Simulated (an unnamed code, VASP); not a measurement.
# Cross-check of BiB between VASP and the unnamed code, part 2 of 2

One calculation is typed for both programs; each brings its own data sets. How far apart do they land? The cell is invented: As first built, before any earlier steps moved the atoms or strained the cell (in the runner's words): it takes the YAl structure with all of its atoms replaced by other elements, volume scaled by an estimate. It may not be a known or stable phase. The cell is taken from a series of VASP runs on this material, whose earlier steps may have relaxed, scaled or displaced it; both programs get it as it stands. Other levels of theory on this material are compared in a session of their own. Valence electrons are named where the data sets of a main pair hold unlike numbers.

VASP 6.6.1 and the unnamed code.

So far. Step 2 (VASP: band structure, PBEsol): At this level the cell is under a tension of 5.7 GPa, so at these settings it is away from equilibrium.

## Step 5: VASP: band structure, r2SCAN, spin-orbit coupling

Level of this step: r2SCAN, spin-orbit coupling; plane waves and PAW (Bi_d, B); invented cell (VASP).

With cell and atoms fixed, the geometry can't cause a difference; cores, projectors, grids and the points listed under the comparison can.

Input file INCAR:

```
SYSTEM = BiB
PREC = Accurate
ENCUT = 420
EDIFF = 1E-06
NELM = 100
ISMEAR = 0
SIGMA = 0.02
LREAL = .FALSE.
ALGO = Normal
METAGGA = R2SCAN
LASPH = .TRUE.
LNONCOLLINEAR = .TRUE.
MAGMOM = 0 0 0 0 0 0
NBANDS = 30
GGA_COMPAT = .FALSE.
LSORBIT = .TRUE.
LORBIT = 11
LWAVE = .FALSE.
LCHARG = .FALSE.
KPAR = 4
```

Input file POSCAR:

```
BiB
1.0
    3.3609170277      0.0000000000      0.0000000000
    0.0000000000      3.3609170277      0.0000000000
    0.0000000000      0.0000000000      3.3609170277
Bi B
1 1
Direct
    0.5000000000      0.5000000000      0.5000000000
    0.0000000000      0.0000000000      0.0000000000
```

Input file KPOINTS:

```
Automatic mesh
0
Gamma
5 5 5
0 0 0
```

Input file KPOINTS_OPT:

```
Line mode
16
Line-mode
Reciprocal
  0.00000000   0.00000000   0.00000000 GAMMA
  0.00000000   0.50000000   0.00000000 X

  0.00000000   0.50000000   0.00000000 X
  0.50000000   0.50000000   0.00000000 M

  0.50000000   0.50000000   0.00000000 M
  0.00000000   0.00000000   0.00000000 GAMMA

  0.00000000   0.00000000   0.00000000 GAMMA
  0.50000000   0.50000000   0.50000000 R

  0.50000000   0.50000000   0.50000000 R
  0.00000000   0.50000000   0.00000000 X

  0.50000000   0.50000000   0.00000000 M
  0.50000000   0.50000000   0.50000000 R
```

Potentials, in the order of the species: Bi_d and B (PBE family, release 64).

The run is started by

```bash
> mpirun -np 4 vasp_ncl
```

Numbers of over 12 decimals in the logs are rounded to 6 here.

The log of the run:

```text
[banner, memory and clock lines left out]
running    4 mpi-ranks, on    1 nodes
[...]
[... a notice as in an earlier step ...]

 LDA part: xc-table for (None), standard interpolation
 POSCAR, INCAR and KPOINTS ok, starting setup
[...]
entering main loop
       N       E                     dE             d eps       ncg     rms          rms(c)
DAV:   1     0.118021608635E+03    0.11802E+03   -0.81809E+03   600   0.130E+03
DAV:   2    -0.500087974290E+02   -0.16803E+03   -0.16153E+03   612   0.382E+02
DAV:   3    -0.663639362800E+02   -0.16355E+02   -0.16069E+02   744   0.128E+02
DAV:   4    -0.669928842194E+02   -0.62895E+00   -0.62443E+00   710   0.259E+01
[...]
DAV:  10    -0.628979809554E+02   -0.24173E-03   -0.31978E-04   662   0.156E-01    0.332E-02
DAV:  11    -0.628979721437E+02    0.88117E-05   -0.14753E-04   766   0.160E-01    0.119E-02
DAV:  12    -0.628979725804E+02   -0.43672E-06   -0.75607E-06   714   0.312E-02
   1 F= -.62897973E+02 E0= -.62896234E+02  d E =-.347721E-02  mag=     0.0000     0.0000    -0.0000
 Start KPOINTS_OPT (optional k-point list driver)
k-point batch [1-10\96]
       N       E                     dE             ncg
DAV:   1     0.556342022258E+03    0.29674E+01      606
DAV:   2    -0.115979054556E+04   -0.17161E+04      608
DAV:   3    -0.133312526301E+04   -0.17333E+03      736
DAV:   4    -0.133970654364E+04   -0.65813E+01      662
DAV:   5    -0.134001022632E+04   -0.30368E+00      830
DAV:   6    -0.134001745524E+04   -0.72289E-02      756
DAV:   7    -0.134001758664E+04   -0.13140E-03      846
DAV:   8    -0.134001758838E+04   -0.17378E-05      676
DAV:   9    -0.134001758843E+04   -0.52435E-07      416
[...]
k-point batch [91-96\96]
       N       E                     dE             ncg
DAV:   1     0.294928663610E+04   -0.40839E+04      360
DAV:   2     0.199123316815E+04   -0.95805E+03      384
DAV:   3     0.190407084778E+04   -0.87162E+02      426
DAV:   4     0.190100959804E+04   -0.30612E+01      414
DAV:   5     0.190094997405E+04   -0.59624E-01      490
DAV:   6     0.190094707858E+04   -0.28955E-02      528
DAV:   7     0.190094705413E+04   -0.24457E-04      496
DAV:   8     0.190094705306E+04   -0.10667E-05      440
DAV:   9     0.190094705304E+04   -0.23430E-07      288
```

From OUTCAR (step 5):

```text
  Total        0.3315904      0.3315904      0.3315904      0.0000000      0.0000000     -0.0000000
  in kB       13.9939108     13.9939108     13.9939108      0.0000000      0.0000000     -0.0000000
  external PRESSURE =      13.9939108 kB  Pullay stress =       0.0000000 kB

  FREE ENERGIE OF THE ION-ELECTRON SYSTEM (eV)
  ---------------------------------------------------
  free  energy   TOTEN  =       -62.8979725804 eV

  energy  without entropy=      -62.8944953707  energy(sigma->0) =      -62.89623398

 magnetization (x)
# of ion       s       p       d       tot
------------------------------------------
    1        0.000   0.000   0.000   0.000
    2        0.000   0.000   0.000   0.000
--------------------------------------------------
tot          0.000   0.000   0.000   0.000

 magnetization (y)
# of ion       s       p       d       tot
------------------------------------------
    1       -0.000   0.000   0.000  -0.000
    2        0.000   0.000   0.000   0.000
--------------------------------------------------
tot         -0.000   0.000   0.000  -0.000

 magnetization (z)
# of ion       s       p       d       tot
------------------------------------------
    1        0.000   0.000   0.000   0.000
    2       -0.000   0.000   0.000  -0.000
--------------------------------------------------
tot          0.000   0.000   0.000   0.000

[... 2 parts as in an earlier step ...]

[... 2 further parts left out ...]
[key lines of the parts left out:]
E-fermi :   7.9843
```

The run ends at a pressure of 1.40 GPa.

## Step 6: unnamed code: band structure, r2SCAN, spin-orbit coupling

The same cell, functional, mesh and smearing now go to the unnamed code, which takes its cutoff from its data sets.

The cell is taken from a series of VASP runs on this material, whose earlier steps may have relaxed, scaled or displaced it; both programs get it as it stands.

Input file input.yaml:

```yaml
crystal:
  lattice:
    - [3.3609170277, 0.0, 0.0]
    - [0.0, 3.3609170277, 0.0]
    - [0.0, 0.0, 3.3609170277]
  atoms:
    - { symbol: Bi, position: [0.5, 0.5, 0.5] }
    - { symbol: B, position: [0.0, 0.0, 0.0] }
hamiltonian:
  xc: r2scan
  pseudopotentials: { kind: paw_fr }
magnetization:
  noncollinear: true
  spin_orbit: true
kpoints:
  mp_grid: { grid: [5, 5, 5] }
  band_path:
    path:
      - [0.0, 0.0, 0.0]
      - [0.0, 0.1, 0.0]
      - [0.0, 0.2, 0.0]
      - [0.0, 0.3, 0.0]
      - [0.0, 0.43333, 0.0]
      - [0.0, 0.5, 0.0]
      - [0.1, 0.5, 0.0]
      - [0.2, 0.5, 0.0]
      - [0.33333, 0.5, 0.0]
      - [0.43333, 0.5, 0.0]
      - [0.5, 0.5, 0.0]
      - [0.36667, 0.36667, 0.0]
      - [0.26667, 0.26667, 0.0]
      - [0.16667, 0.16667, 0.0]
      - [0.06667, 0.06667, 0.0]
      - [0.03333, 0.03333, 0.03333]
      - [0.13333, 0.13333, 0.13333]
      - [0.23333, 0.23333, 0.23333]
      - [0.33333, 0.33333, 0.33333]
      - [0.46667, 0.46667, 0.46667]
      - [0.46667, 0.5, 0.46667]
      - [0.36667, 0.5, 0.36667]
      - [0.23333, 0.5, 0.23333]
      - [0.13333, 0.5, 0.13333]
      - [0.03333, 0.5, 0.03333]
      - [0.5, 0.5, 0.03333]
      - [0.5, 0.5, 0.16667]
      - [0.5, 0.5, 0.26667]
      - [0.5, 0.5, 0.36667]
      - [0.5, 0.5, 0.5]
    npoints: 1
scf:
  occupations: { method: gaussian, width: 0.02 }
  n_extra_bands: 14
output:
  forces: true
  stress: true
  eigenvalues: true
```

The run is started by

```bash
> dft run input.yaml --threads 2 --pin off --max-ram 4608MiB --backend cpu --events-out ev --progress --plain --runs-dir out
```

The log of the run:

```text
[...]
non-collinear run that drives no moment, with spin-orbit: no starting moment large enough to seed its density (crystal.atoms[].spin), no starting occupations that ask for one, no magnetisation constraint and no magnetic field, so the semilocal B_xc is pinned to zero
Crystal: 2 atoms, lattice volume = 37.964 Å³
[...]
k-point 1: bands = [... 14 lower, 10.7135, 10.7135, 11.7550, 11.7550, 11.8069, 11.8069, 16.8970, 16.8970, ... 10 higher]
  k-point 2: bands = [... 14 lower, 12.2339, 12.2339, 13.1419, 13.1419, 13.2604, 13.2604, 14.5653, 14.5653, ... 10 higher]
  k-point 9: bands = [... 14 lower, 7.8946, 7.8946, 9.1715, 9.1715, 9.3332, 9.3332, 11.5407, 11.5407, ... 10 higher]
[key lines of the parts left out:]
SCF converged after 7 iterations
Magnetization: |M| = 0.0000 μB,  M = (+0.0000, +0.0000, +0.0000) μB
Free energy (F): -12530.174675 eV
Fermi energy:    11.690212 eV
P = ⅓ Tr σ = 1.5090 GPa (15.090 kbar)
```

It took 23 s on 2 threads of Arm Neoverse V2, shared host; peak memory 0.45 GiB.

## Step 7: Side by side

What differs besides the data sets and the points named for the pairs above, as far as they apply: spin-orbit coupling enters by fully relativistic files in the unnamed code and inside the spheres in VASP; VASP keeps PBE cores, the unnamed code makes them for the functional; the cutoff is 500 eV in the unnamed code and 420 eV in VASP. Total energies have different zeros and are not compared.

Both answers:

| quantity | unnamed code | VASP | difference |
| --- | --- | --- | --- |
| pressure (GPa) | 1.51 | 1.40 | +0.11 |

Levels from 3 eV below to 2 eV above the Fermi level differ by 50 meV r.m.s. and 184 meV at most; each VASP level is matched to the nearest of the unnamed code, which flatters the figure a little. The unnamed code's pressure holds a Pulay correction of 0.03 GPa; VASP's holds none.

## Step 8: Outcome

| Property | Result |
| --- | --- |
| r.m.s. difference of levels near the Fermi level (band structure, PBEsol) | 2.6 meV |
| r.m.s. difference of levels near the Fermi level (band structure, r2SCAN, spin-orbit coupling) | 50 meV |

The r.m.s. difference of levels near the Fermi level is 50 meV (band structure, r2SCAN, spin-orbit coupling), within the 80 meV picked in this series as the mark of a large difference. 3 further pairs of this series are not shown here. How closely two codes agree says nothing of how well the functional describes the real material.

## A check: too few bands

Step 2, named below, is in an earlier part.

The log of VASP's band run in step 2 has this warning:

```text
 -----------------------------------------------------------------------------
|                                                                             |
|           W    W    AA    RRRRR   N    N  II  N    N   GGGG   !!!           |
|           W    W   A  A   R    R  NN   N  II  NN   N  G    G  !!!           |
|           W    W  A    A  R    R  N N  N  II  N N  N  G       !!!           |
|           W WW W  AAAAAA  RRRRR   N  N N  II  N  N N  G  GGG   !            |
|           WW  WW  A    A  R   R   N   NN  II  N   NN  G    G                |
|           W    W  A    A  R    R  N    N  II  N    N   GGGG   !!!           |
|                                                                             |
|     Your highest band is occupied at some k-points! Unless you are          |
|     performing a calculation for an insulator or semiconductor, without     |
|     unoccupied bands, you have included TOO FEW BANDS!! Please increase     |
|     the parameter NBANDS in file INCAR to ensure that the highest band      |
|     is unoccupied at all k-points. It is always recommended to include      |
|     a few unoccupied bands to accelerate the convergence of                 |
|     molecular-dynamics runs (even for insulators or semiconductors),        |
|     since the presence of unoccupied bands improves wavefunction            |
|     prediction and helps to suppress 'band-crossings'.                      |
|                                                                             |
 -----------------------------------------------------------------------------
```

With 13 bands, the top one holds electrons at some k points. With no empty band above it, the run can't tell whether further states should hold some too. If they should, the Fermi level and all that follows from it are off.

The rerun has more bands. Changes to INCAR:

```diff
+NBANDS = 32
```

The runs side by side:

| run | bands | Fermi energy (eV) |
| --- | --- | --- |
| first run | 13 | 7.929 |
| the same again | 13 | 7.929 |
| test | 24 | 7.930 |
| rerun | 32 | 7.929 |

The last step of the series changes these results by at most 0.001 eV, which is about how well the rerun is converged in this setting. The warning on the bands is gone from the rerun's log. The first run was on 4 MPI ranks of Intel Xeon Platinum 8375C at 2.90GHz (Ice Lake), shared host. The new runs used another build of VASP 6.6.1, on 4 MPI ranks of AMD EPYC (Zen 4) in a virtual machine, shared host.

The tabulated results hardly change.

[Lines on the potential files, build, host, timing and source positions are cut from VASP's logs without a mark.]

[Logs are printed without paths, hosts, clocks, repeated set-up lines and the standing remarks that a program may print on its own settings, such as how far it seeks lower states.]

[Hosts, paths, dates, database ids (printed as entryN), source tags and the programs' standing remarks are cut or masked in the printed files.]

[VASP runs that did not converge can be left out without a line of their own.]
